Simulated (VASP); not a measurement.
Runs of VASP 6.6.1 on GdO. The structure is cubic, space group F-43m (No. 216). The conventional cell has a = 5.400 Å, b = 5.400 Å, c = 5.400 Å, α = 90.00°, β = 90.00°, γ = 90.00°. Around Gd (site symmetry -43m) lie 4 O at 2.34 Å. O (site symmetry -43m) is surrounded by 4 Gd at 2.34 Å. The cell comes from a database or a generator and needn't be the stable form of this composition.

```csv
spin,U,gap on the mesh (eV),pressure (GPa),moment (μB)
"collinear, ferromagnetic start",Gd f U = 4 eV,none,-4.0,7.86
"collinear, ferromagnetic start",Gd f U = 5 eV,none,-3.8,(a)
"collinear, random start",Gd f U = 4 eV,none,-3.9,7.86
"collinear, zero start",Gd f U = 4 eV,-,-3.9,7.86
off,Gd f U = 4 eV,(b),-4.1,-
```

Alike in all rows: task single point; level PBEsol+U; potentials or basis VASP PAW PBE potentials, release 64 (Gd, O); cell as given; k mesh 6 × 6 × 6; cutoff (eV) 520; smearing gaussian 0.05 eV.

Question: Estimate the missing entries.

Answer: (a) 7.88; (b) 0.43.

Caveats: the PAW data sets were made with another functional, which shifts forces and pressure a little; spin-orbit coupling is left out, which moves the levels of the heavy elements; a cell with one magnetic atom can't hold antiferromagnetic order, which such compounds often take (some runs); the bands computed are all filled at some k points, so no gap is given (some runs).

A k mesh can miss the band edges, and the runs leave out spin-orbit coupling on Gd.

A gap of «none» marks a metal or a gap under the smearing width.

Runs at the PBE level aren't shown here.

Cost: 5 timed runs behind this (PBEsol+U single point; inputs of 2 atoms) took 22 to 83 s of wall time each (median 46 s), on one MPI rank of Intel Xeon Platinum 8375C (Ice Lake). Launch command: `mpirun -np 1 vasp_std > vasp.out`. The hosts were shared with other jobs.

Checking the settings:

There is a warning in the output of one of the VASP runs behind these results (GdO, PBEsol+U, 6×6×6 mesh):

```
Your highest band is occupied at some k-points! Unless you are
performing a calculation for an insulator or semiconductor, without
unoccupied bands, you have included TOO FEW BANDS!! Please increase
the parameter NBANDS in file INCAR to ensure that the highest band
is unoccupied at all k-points. It is always recommended to include
a few unoccupied bands to accelerate the convergence of
molecular-dynamics runs (even for insulators or semiconductors),
since the presence of unoccupied bands improves wavefunction
prediction and helps to suppress 'band-crossings'.
```

With 16 bands the highest one wasn't always empty. A run without an empty band can't tell whether further states should be occupied, and if they should, its results are off.

The run was repeated with this line in the INCAR, and nothing else changed:

```
NBANDS = 23
```

The warning no longer appears.

|  | first run | second run |
| --- | --- | --- |
| energy per atom, σ → 0 (eV) | -11.2002 | -6.4336 |
| size of the cell's net moment (μB) | 7.86 | 0.00 |

With the change the energy per atom rises by 4.7666 eV and the net moment falls by 7.86 μB. The two runs also end with different moments, so these changes include that of the magnetic state. The second has the higher free energy, so it isn't the ground state, and its values don't replace the first's.

Both runs used VASP 6.6.1, the later one in a build with local bug fixes that don't change this comparison. The second took 35 s on one core of an Intel Xeon 6975P-C, on a shared host.
